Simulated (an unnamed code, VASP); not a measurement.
# HfTe2: VASP beside the unnamed code, part 2 of 2

Aim: how closely do two programs agree when they are given the same cell, functional and k mesh? The cell is taken from a series of runs on this material, whose earlier steps may have relaxed, scaled, displaced or heated it; both programs get it as it stands.

VASP 6.6.1 and the unnamed code.

So far: The starting structure; the unnamed code: zone-centre phonons, LDA.

## Step 3: VASP: zone-centre phonons, LDA

Level of this step: LDA; plane waves and PAW (Hf_pv, Te) (VASP).

The same cell, functional (in two slightly different forms), mesh and smearing now go to VASP, with its own data sets.

Lines of VASP's logs that name or quote its potential files are left out.

The input, INCAR:

```
SYSTEM = HfTe2
PREC = Accurate
ENCUT = 500
EDIFF = 1E-08
NELM = 120
ISMEAR = 0
SIGMA = 0.02
LREAL = .FALSE.
ALGO = Normal
GGA = CA
NBANDS = 17
LASPH = .TRUE.
LORBIT = 11
LWAVE = .FALSE.
LCHARG = .FALSE.
ISIF = 2
LDIPOL = .TRUE.
IDIPOL = 3
DIPOL = 0.5 0.5 0.323
LVHAR = .TRUE.
IBRION = 8
GGA_COMPAT = .FALSE.
EFERMI = MIDGAP
NELMDL = -8
KPAR = 2
```

The input, POSCAR:

```
HfTe2
1.0
    3.8399401000      0.0000000000      0.0000000000
   -1.9199700500      3.3254856756      0.0000000000
    0.0000000000      0.0000000000     31.0000000000
Hf Te
1 2
Direct
    0.3333333333      0.6666666667      0.3225806452
    0.6666666667      0.3333333333      0.3812746466
    0.6666666667      0.3333333333      0.2638866437
```

The input, KPOINTS:

```
Automatic mesh
0
Gamma
12 12 1
0 0 0
```

Potentials, in the order of the species: Hf_pv and Te (LDA family, release 64).

On the command line:

```console
$ mpirun -np 2 vasp_std
```

Numbers of over 12 decimals in the logs are rounded to 6 here.

The program printed:

```text
[banner, memory and clock lines left out]
running    2 mpi-ranks, on    1 nodes
 distrk:  each k-point on    1 cores,    2 groups
 distr:  one band on    1 cores,    1 groups

 POSCAR found type information on POSCAR HfTe
 POSCAR found :  2 types and       3 ions
 LDA part: xc-table for (Slater(with rela. corr.)+CA(PZ))
 , standard interpolation
 POSCAR, INCAR and KPOINTS ok, starting setup
 FFT: planning ... GRIDC
 FFT: planning ... GRID_SOFT
 FFT: planning ... GRID
 WAVECAR not read
 entering main loop
       N       E                     dE             d eps       ncg     rms          rms(c)
DAV:   1     0.956818240734E+02    0.95682E+02   -0.85344E+03   806   0.864E+02
DAV:   2    -0.112267566443E+02   -0.10691E+03   -0.10498E+03   900   0.151E+02
DAV:   3    -0.208693650632E+02   -0.96426E+01   -0.96042E+01   972   0.448E+01
DAV:   4    -0.211097375746E+02   -0.24037E+00   -0.24012E+00  1027   0.785E+00
DAV:   5    -0.211131865926E+02   -0.34490E-02   -0.34476E-02  1017   0.973E-01
DAV:   6    -0.211132603117E+02   -0.73719E-04   -0.73711E-04  1050   0.107E-01
DAV:   7    -0.211132617541E+02   -0.14424E-05   -0.14423E-05  1034   0.163E-02
DAV:   8    -0.211132617881E+02   -0.34004E-07   -0.33999E-07  1025   0.199E-03    0.429E+01
DAV:   9    -0.202470467423E+02    0.86622E+00   -0.30932E+00   711   0.734E+00    0.308E+01
DAV:  10    -0.202287103848E+02    0.18336E-01   -0.17977E+00   797   0.644E+00    0.117E+01
DAV:  11    -0.201202581740E+02    0.10845E+00   -0.46483E-01   774   0.300E+00    0.806E-01
DAV:  12    -0.201195092833E+02    0.74889E-03   -0.35788E-02   848   0.895E-01    0.108E+00
DAV:  13    -0.201194453003E+02    0.63983E-04   -0.59350E-03   766   0.382E-01    0.338E-01
DAV:  14    -0.201194505238E+02   -0.52235E-05   -0.99135E-04   747   0.161E-01    0.313E-01
[...]
DAV:  26    -0.201202701527E+02   -0.16233E-05   -0.53771E-08   735   0.854E-04    0.602E-04
DAV:  27    -0.201202711945E+02   -0.10418E-05   -0.10157E-08   657   0.340E-04    0.495E-04
DAV:  28    -0.201202722906E+02   -0.10961E-05   -0.18447E-08   605   0.342E-04    0.246E-04
DAV:  29    -0.201202724916E+02   -0.20103E-06   -0.43509E-10   687   0.139E-04    0.423E-04
DAV:  30    -0.201202726781E+02   -0.18647E-06   -0.80481E-10   637   0.110E-04    0.162E-04
DAV:  31    -0.201202727433E+02   -0.65211E-07    0.13444E-10   629   0.693E-05    0.280E-05
DAV:  32    -0.201202727560E+02   -0.12672E-07    0.66062E-10   517   0.273E-05    0.251E-05
DAV:  33    -0.201202727617E+02   -0.56882E-08    0.70323E-10   441   0.177E-05
   1 F= -.20120273E+02 E0= -.20120273E+02  d E =-.599317E-16
 Linear response reoptimize wavefunctions to high precision
DAV:   1    -0.201202727631E+02   -0.14140E-08    0.72007E-10   547   0.822E-06
DAV:   2    -0.201202727631E+02    0.40927E-10    0.72609E-10   348   0.347E-06
 Linear response DOF=           4
 Linear response progress:
  Degree of freedom:   1/  4
       N       E                     dE             d eps       ncg     rms          rms(c)
RMM:   1    -0.211350738869E+00   -0.21135E+00    0.47934E+00  2711   0.128E+01
RMM:   2    -0.220081051798E+00   -0.87303E-02   -0.39198E-02  3832   0.122E+00    0.598E-01
RMM:   3    -0.219859297189E+00    0.22175E-03   -0.23291E-03  5304   0.219E-01    0.279E-01
[... 9 lines left out ...]
RMM:  13    -0.219358295303E+00    0.17200E-08   -0.19124E-07  5993   0.431E-05    0.109E-05
RMM:  14    -0.219358249615E+00    0.45688E-07   -0.32464E-08  5916   0.290E-05    0.261E-05
RMM:  15    -0.219358264179E+00   -0.14565E-07   -0.12000E-07  5338   0.184E-05    0.211E-05
RMM:  16    -0.219358226404E+00    0.37775E-07   -0.60532E-08  5659   0.140E-05    0.103E-05
RMM:  17    -0.219358240814E+00   -0.14409E-07   -0.36658E-08  4831   0.880E-06    0.318E-06
RMM:  18    -0.219358238779E+00    0.20342E-08   -0.12274E-08  3188   0.516E-06    0.426E-06
 first order change of Fermi-energy  -0.11663E+01
 force on displaced ion       1 direction 1 :  -6.349  -0.001   0.000
 Linear response progress:
  Degree of freedom:   2/  4
       N       E                     dE             d eps       ncg     rms          rms(c)
RMM:   1    -0.264723354501E+00   -0.26472E+00    0.51492E+00   799   0.127E+01
RMM:   2    -0.275789264625E+00   -0.11066E-01   -0.68145E-02  1077   0.142E+00    0.767E-01
RMM:   3    -0.258788445925E+00    0.17001E-01   -0.44196E-02  1133   0.670E-01    0.503E-01
RMM:   4    -0.253632705475E+00    0.51557E-02   -0.28234E-03  1136   0.221E-01    0.232E-01
RMM:   5    -0.253676498585E+00   -0.43793E-04   -0.55472E-04  1397   0.759E-02    0.232E-01
RMM:   6    -0.253447358111E+00    0.22914E-03   -0.22169E-04  1201   0.604E-02    0.580E-02
RMM:   7    -0.253444542786E+00    0.28153E-05   -0.84487E-05  1361   0.306E-02    0.382E-02
RMM:   8    -0.253418066096E+00    0.26477E-04    0.39613E-06  1372   0.959E-03    0.522E-02
RMM:   9    -0.253589675636E+00   -0.17161E-03   -0.31912E-05  1178   0.146E-02    0.535E-02
RMM:  10    -0.253591932738E+00   -0.22571E-05   -0.14519E-06  1425   0.376E-03    0.348E-02
RMM:  11    -0.253594644468E+00   -0.27117E-05    0.23299E-06  1353   0.161E-03    0.292E-02
RMM:  12    -0.253624028614E+00   -0.29384E-04   -0.87631E-07  1226   0.346E-03    0.274E-03
RMM:  13    -0.253634845438E+00   -0.10817E-04   -0.16162E-06  1308   0.200E-03    0.155E-02
RMM:  14    -0.253639413932E+00   -0.45685E-05   -0.12731E-06  1375   0.866E-04    0.909E-03
[...]
RMM:  18    -0.253646233377E+00    0.63070E-06    0.24623E-07  1383   0.262E-04    0.429E-04
RMM:  19    -0.253644376586E+00    0.18568E-05   -0.21891E-08  1339   0.264E-04    0.186E-04
RMM:  20    -0.253643502694E+00    0.87389E-06    0.27702E-09  1403   0.985E-05    0.902E-05
RMM:  21    -0.253642968998E+00    0.53370E-06    0.70376E-09  1326   0.784E-05    0.428E-05
RMM:  22    -0.253642730131E+00    0.23887E-06    0.41484E-09  1358   0.343E-05    0.518E-05
RMM:  23    -0.253642648151E+00    0.81980E-07    0.64656E-08  1327   0.165E-05    0.289E-05
RMM:  24    -0.253642620513E+00    0.27638E-07    0.42127E-08  1310   0.101E-05    0.897E-06
RMM:  25    -0.253642618192E+00    0.23210E-08    0.26166E-08  1277   0.642E-06    0.359E-06
 first order change of Fermi-energy  -0.36439E-01
 force on displaced ion       1 direction 3 :   0.000  -0.000 -14.277
 Linear response progress:
  Degree of freedom:   3/  4
       N       E                     dE             d eps       ncg     rms          rms(c)
RMM:   1    -0.433276208593E-01   -0.43328E-01    0.41695E-02  6156   0.102E+00
RMM:   2    -0.441898335740E-01   -0.86221E-03   -0.20436E-03  4599   0.239E-01    0.268E-01
RMM:   3    -0.442787788879E-01   -0.88945E-04   -0.26559E-04  4364   0.871E-02    0.165E-01
RMM:   4    -0.444894541035E-01   -0.21068E-03   -0.10085E-04  4240   0.525E-02    0.833E-03
RMM:   5    -0.444754035233E-01    0.14051E-04   -0.58415E-06  4664   0.135E-02    0.514E-03
RMM:   6    -0.444640005648E-01    0.11403E-04   -0.98455E-07  4599   0.489E-03    0.294E-03
RMM:   7    -0.444618243144E-01    0.21763E-05   -0.94395E-08  4847   0.141E-03    0.146E-03
RMM:   8    -0.444615644475E-01    0.25987E-06    0.15111E-09  4981   0.427E-04    0.484E-04
RMM:   9    -0.444617712185E-01   -0.20677E-06   -0.67422E-09  4840   0.144E-04    0.163E-04
RMM:  10    -0.444618535479E-01   -0.82329E-07    0.20131E-09  4901   0.549E-05    0.400E-05
RMM:  11    -0.444618506868E-01    0.28611E-08    0.15147E-09  5059   0.162E-05    0.214E-05
 first order change of Fermi-energy   0.58308E+00
 force on displaced ion       2 direction 1 :  -2.342   0.001   0.002
 Linear response progress:
  Degree of freedom:   4/  4
       N       E                     dE             d eps       ncg     rms          rms(c)
RMM:   1    -0.104129026595E+00   -0.10413E+00    0.50585E-04  1648   0.157E+00
RMM:   2    -0.780785615619E-01    0.26050E-01   -0.12842E-02  1268   0.520E-01    0.519E-01
RMM:   3    -0.752886036101E-01    0.27900E-02   -0.11558E-02  1199   0.339E-01    0.262E-01
RMM:   4    -0.740491189792E-01    0.12395E-02   -0.14313E-03   977   0.136E-01    0.173E-01
RMM:   5    -0.741166499487E-01   -0.67531E-04   -0.10605E-04  1095   0.457E-02    0.384E-02
RMM:   6    -0.741934173285E-01   -0.76767E-04   -0.15032E-05  1208   0.158E-02    0.149E-02
RMM:   7    -0.742527986787E-01   -0.59381E-04   -0.32839E-06  1172   0.718E-03    0.515E-03
RMM:   8    -0.742785088110E-01   -0.25710E-04   -0.84056E-07  1116   0.299E-03    0.234E-03
RMM:   9    -0.743064631620E-01   -0.27954E-04   -0.83266E-07  1154   0.261E-03    0.149E-03
RMM:  10    -0.743373085957E-01   -0.30845E-04   -0.70716E-07  1120   0.207E-03    0.629E-04
RMM:  11    -0.743503007507E-01   -0.12992E-04   -0.46126E-07  1221   0.144E-03    0.482E-04
RMM:  12    -0.743646044578E-01   -0.14304E-04   -0.30868E-07  1128   0.115E-03    0.206E-04
RMM:  13    -0.743644212673E-01    0.18319E-06   -0.13040E-07  1232   0.692E-04    0.166E-04
RMM:  14    -0.743652766589E-01   -0.85539E-06   -0.65196E-08  1209   0.433E-04    0.117E-04
[...]
RMM:  18    -0.743624151842E-01    0.17511E-06    0.42331E-09  1171   0.276E-05    0.966E-06
RMM:  19    -0.743622642660E-01    0.15092E-06    0.86544E-09  1138   0.190E-05    0.507E-06
RMM:  20    -0.743622337258E-01    0.30540E-07    0.46465E-09  1115   0.153E-05    0.421E-06
RMM:  21    -0.743622622345E-01   -0.28509E-07    0.29321E-09  1041   0.580E-06    0.144E-06
RMM:  22    -0.743622910582E-01   -0.28824E-07    0.12240E-09  1016   0.438E-06    0.959E-07
RMM:  23    -0.743623396620E-01   -0.48604E-07    0.29635E-10   941   0.284E-06    0.829E-07
RMM:  24    -0.743623715654E-01   -0.31903E-07    0.65934E-10   843   0.204E-06    0.348E-07
RMM:  25    -0.743623813727E-01   -0.98072E-08    0.42750E-10   725   0.152E-06    0.337E-07
 first order change of Fermi-energy   0.97494E+00
 force on displaced ion       2 direction 3 :   0.000  -0.000  -8.563
 Linear response finished
```

From OUTCAR (step 3):

```text
ion  position               nearest neighbor table
   1  0.333  0.667  0.323-   2 2.87   2 2.87   2 2.87   3 2.87   3 2.87   3 2.87
   2  0.667  0.333  0.381-   1 2.87   1 2.87   1 2.87   3 3.64
   3  0.667  0.333  0.264-   1 2.87   1 2.87   1 2.87   2 3.64

  LATTYP: Found a hexagonal cell.
 ALAT       =     3.8399401000
 C/A-ratio  =     8.0730425977

 Subroutine GETGRP returns: Found 12 space group operations
 (whereof  6 operations were pure point group operations)

The static configuration has the point symmetry C_3v.
 The point group associated with its full space group is D_3h.

 Found     19 irreducible k-points:

   k-points           NKPTS =     19   k-points in BZ     NKDIM =     19   number of bands    NBANDS=     17

   dimension x,y,z NGX =    28 NGY =   28 NGZ =  240
   dimension x,y,z NGXF=    56 NGYF=   56 NGZF=  480

   ENCUT  =  500.0 eV  36.75 Ry    6.06 a.u.   7.00  7.00 56.52*2*pi/ulx,y,z

   NELECT =      22.0000    total number of electrons

 k-points in reciprocal lattice and weights: Automatic mesh
   0.00000000  0.00000000  0.00000000       0.007
   0.08333333  0.00000000  0.00000000       0.042
   0.16666667  0.00000000  0.00000000       0.042
   0.25000000  0.00000000  0.00000000       0.042
   0.33333333  0.00000000  0.00000000       0.042
   0.41666667  0.00000000  0.00000000       0.042
   0.50000000  0.00000000  0.00000000       0.021
   0.08333333  0.08333333  0.00000000       0.042
   0.16666667  0.08333333  0.00000000       0.083
[...]
0.33333333  0.25000000  0.00000000       0.083
   0.33333333  0.33333333  0.00000000       0.014

 dipolmoment           0.000000      0.000000     -0.000000 electrons x Angstroem

 average (electrostatic) potential at core
       1 -46.1045       2 -97.4071       3 -97.4071

  Total       -0.6746909     -0.6746909      0.0738606      0.0000000     -0.0000000      0.0000000
  in kB       -2.7307015     -2.7307015      0.2989386      0.0000000     -0.0000000      0.0000000
  external PRESSURE =      -1.7208214 kB  Pullay stress =       0.0000000 kB

  energy-cutoff  :      500.00
  volume of cell :      395.86
      direct lattice vectors                 reciprocal lattice vectors
     3.839940100  0.000000000  0.000000000     0.260420729  0.150353978  0.000000000
    -1.919970050  3.325485676  0.000000000     0.000000000  0.300707956  0.000000000
     0.000000000  0.000000000 31.000000000     0.000000000  0.000000000  0.032258065

 POSITION                                       TOTAL-FORCE (eV/Angst)
 -----------------------------------------------------------------------------------
     -0.00000      2.21699     10.00000        -0.000000      0.000000      0.000000
      1.91997      1.10850     11.81951         0.000000     -0.000000      0.021870
      1.91997      1.10850      8.18049         0.000000     -0.000000     -0.021870
 -----------------------------------------------------------------------------------
    total drift:                                0.000000     -0.000000     -0.000008

 Eigenvectors and eigenvalues of the dynamical matrix
 ----------------------------------------------------

   1 f  =    5.426307 THz    34.094494 2PiTHz  181.002128 cm-1    22.441394 meV
             X         Y         Z           dx          dy          dz
     -0.000000  2.216990 10.000000    -0.000000    0.000000   -0.816131
      1.919970  1.108495 11.819514     0.000000   -0.000000    0.408613
      1.919970  1.108495  8.180486     0.000000   -0.000000    0.408613

   2 f  =    4.805866 THz    30.196147 2PiTHz  160.306438 cm-1    19.875456 meV
             X         Y         Z           dx          dy          dz
     -0.000000  2.216990 10.000000    -0.000000    0.000000   -0.000000
      1.919970  1.108495 11.819514     0.000000   -0.000000    0.707107
      1.919970  1.108495  8.180486     0.000000   -0.000000   -0.707107

   3 f  =    3.842759 THz    24.144769 2PiTHz  128.180653 cm-1    15.892368 meV
             X         Y         Z           dx          dy          dz
     -0.000000  2.216990 10.000000    -0.767256   -0.000012    0.000000
      1.919970  1.108495 11.819514     0.453497    0.000007   -0.000000
      1.919970  1.108495  8.180486     0.453497    0.000007    0.000000

   4 f  =    3.842759 THz    24.144769 2PiTHz  128.180653 cm-1    15.892368 meV
             X         Y         Z           dx          dy          dz
     -0.000000  2.216990 10.000000    -0.000012    0.767256    0.000000
      1.919970  1.108495 11.819514     0.000007   -0.453497    0.000000
      1.919970  1.108495  8.180486     0.000007   -0.453497    0.000000

   5 f  =    1.702558 THz    10.697489 2PiTHz   56.791232 cm-1     7.041212 meV
             X         Y         Z           dx          dy          dz
     -0.000000  2.216990 10.000000    -0.000000   -0.000000    0.000000
      1.919970  1.108495 11.819514    -0.707107   -0.000076    0.000000
      1.919970  1.108495  8.180486     0.707107    0.000076    0.000000

   6 f  =    1.702558 THz    10.697489 2PiTHz   56.791232 cm-1     7.041212 meV
             X         Y         Z           dx          dy          dz
     -0.000000  2.216990 10.000000    -0.000000   -0.000000   -0.000000
      1.919970  1.108495 11.819514    -0.000076    0.707107   -0.000000
      1.919970  1.108495  8.180486     0.000076   -0.707107    0.000000

   7 f/i=    0.000948 THz     0.005954 2PiTHz    0.031607 cm-1     0.003919 meV
             X         Y         Z           dx          dy          dz
     -0.000000  2.216990 10.000000     0.413994    0.489824    0.000000
      1.919970  1.108495 11.819514     0.350212    0.414358    0.000000
      1.919970  1.108495  8.180486     0.350212    0.414358    0.000000

   8 f/i=    0.000948 THz     0.005954 2PiTHz    0.031607 cm-1     0.003919 meV
             X         Y         Z           dx          dy          dz
     -0.000000  2.216990 10.000000     0.489824   -0.413994    0.000000
      1.919970  1.108495 11.819514     0.414358   -0.350212    0.000000
      1.919970  1.108495  8.180486     0.414358   -0.350212    0.000000

   9 f/i=    0.437107 THz     2.746421 2PiTHz   14.580304 cm-1     1.807727 meV
             X         Y         Z           dx          dy          dz
     -0.000000  2.216990 10.000000    -0.000000    0.000000    0.577866
      1.919970  1.108495 11.819514    -0.000000    0.000000    0.577092
      1.919970  1.108495  8.180486    -0.000000    0.000000    0.577092

 ELASTIC MODULI CONTR FROM IONIC RELAXATION (kBar)
 Direction    XX          YY          ZZ          XY          YZ          ZX
 --------------------------------------------------------------------------------
 XX         -45.5412    -12.6382    -96.9749     -0.0000     -0.0000     -0.0000
 YY         -12.6382    -45.5412    -96.9749      0.0000      0.0000     -0.0000
 ZZ         -96.9749    -96.9749   -323.2806     -0.0000     -0.0000     -0.0000
 XY          -0.0000      0.0000     -0.0000    -16.4515     -0.0000     -0.0000
 YZ          -0.0000      0.0000     -0.0000     -0.0000    -33.9582     -0.0000
 ZX          -0.0000     -0.0000     -0.0000     -0.0000     -0.0000    -27.3394
 --------------------------------------------------------------------------------

 vacuum level on the upper side and lower side of the slab         2.386         2.386
```

The gap is read on the k-mesh alone, so it is an upper bound where the band edges lie off the mesh. Energies printed during the response cycles are not total energies of the cell. Harder data sets than Hf_pv exist (the GW ones), and pressures, volumes and forces can shift noticeably with them.

## Step 4: Comparison

Known differences besides the potentials themselves: the two LDA forms differ slightly; the unnamed code cuts the interaction across the vacuum, VASP repeats the sheet with a dipole correction (LDIPOL); the data sets hold 58 valence electrons in the unnamed code (on its PAW soft_1 files) and 22 in VASP; the cutoff is 420 eV in the unnamed code and 500 eV in VASP; VASP's log shows a relativistic correction to its local exchange, the unnamed code's none. Total energies have different zeros and are not compared.

Both answers:

| quantity | unnamed code | VASP | difference |
| --- | --- | --- | --- |
| optical mode 1 to 2 (cm⁻¹) | 57.2 | 56.8 | +0.68 % |
| optical mode 3 to 4 (cm⁻¹) | 127.9 | 128.2 | -0.20 % |
| optical mode 5 (cm⁻¹) | 159.5 | 160.3 | -0.50 % |
| optical mode 6 (cm⁻¹) | 179.4 | 181.0 | -0.88 % |

Modes are paired by rising frequency, not by their patterns, so a pair may set unlike modes beside each other; they are those without the splitting of longitudinal modes. Where the cell holds vacuum, a pressure given here is an average over it and none of the material.

## Step 5: What came out

```
r.m.s. difference of the optical zone-centre modes, each program's sorted by frequency (zone-centre phonons, LDA) : 0.77 cm⁻¹
difference in optical mode 6 (zone-centre phonons, LDA)                                                           : -0.9 %
```

The r.m.s. difference of the optical zone-centre modes, each program's sorted by frequency is 0.77 cm⁻¹ (zone-centre phonons, LDA). The data sets hold unlike numbers of valence electrons (58 in the unnamed code and 22 in VASP), so part of the differences may come from the potentials. Among the rows given in per cent, the largest difference of the zone-centre phonons, LDA pair is in optical mode 6, -0.9 %. What causes the difference of the zone-centre phonons, LDA pair stays open here. How closely two codes agree says nothing of how well the functional describes the real material.

## A fault in the set-up: the dipole correction in a response run

The input of VASP's phonon run in step 3 combines linear response (IBRION = 8) with the dipole correction (LDIPOL). VASP doesn't warn of that, but in this version the combination can spoil the modes that move atoms along the normal. The modes show it: a free slab can be moved in any direction at no cost, so three of them must be zero, yet only two lie within 10 cm⁻¹ of zero.

The rerun leaves the dipole correction out. Changes to INCAR:

```diff
-LDIPOL = .TRUE.
-IDIPOL = 3
-DIPOL = 0.5 0.5 0.323
-LVHAR = .TRUE.
-KPAR = 2
+KPAR = 4
```

KPAR shares the k points among the ranks. The runs side by side:

| run | LDIPOL |
| --- | --- |
| first run | on |
| rerun | off |
| finite displacements | on |

The modes in cm⁻¹, with imaginary ones negative and each column sorted, so that a row need not be the same vibration throughout:

| no. | first run | rerun | finite displacements | unnamed code, unchanged |
| --- | --- | --- | --- | --- |
| 1 | -14.6 | 0.0 | -0.1 | 0.0 |
| 2 | 0.0 | 0.0 | -0.1 | 0.0 |
| 3 | 0.0 | 0.0 | 0.0 | 0.0 |
| 4 | 56.8 | 56.8 | 56.7 | 57.2 |
| 5 | 56.8 | 56.8 | 56.7 | 57.2 |
| 6 | 128.2 | 128.2 | 128.2 | 127.9 |
| 7 | 128.2 | 128.2 | 128.2 | 127.9 |
| 8 | 160.3 | 160.3 | 160.3 | 159.5 |
| 9 | 181.0 | 178.8 | 179.1 | 179.4 |

Finite displacements (IBRION = 6) are an independent check, and do work with the dipole correction. Row by row, the rerun and that check differ by at most 0.4 cm⁻¹. The first run was on 2 MPI ranks of Intel Xeon Platinum 8375C at 2.90GHz (Ice Lake), shared host. The new runs used another build of VASP 6.6.1, on 4 MPI ranks of AMD EPYC (Zen 3) in a virtual machine, shared host.

Row by row, the first run and the rerun differ most at no. 1 (-14.6 against 0.0 cm⁻¹). Row by row, the rerun and the unnamed code differ by at most 0.8 cm⁻¹. These values supersede the first ones. Other numbers and conclusions above still rest on the first settings, and may be off too.

[Lines on the potential files, build, host, timing and source positions are cut from VASP's logs without a mark.]

[Logs are printed without paths, hosts, clocks, repeated set-up lines and the standing remarks that a program may print on its own settings, such as how far it seeks lower states.]

[Hosts, paths, dates, database ids (printed as entryN), source tags and the programs' standing remarks are cut or masked in the printed files.]

[VASP runs that did not converge can be left out without a line of their own.]
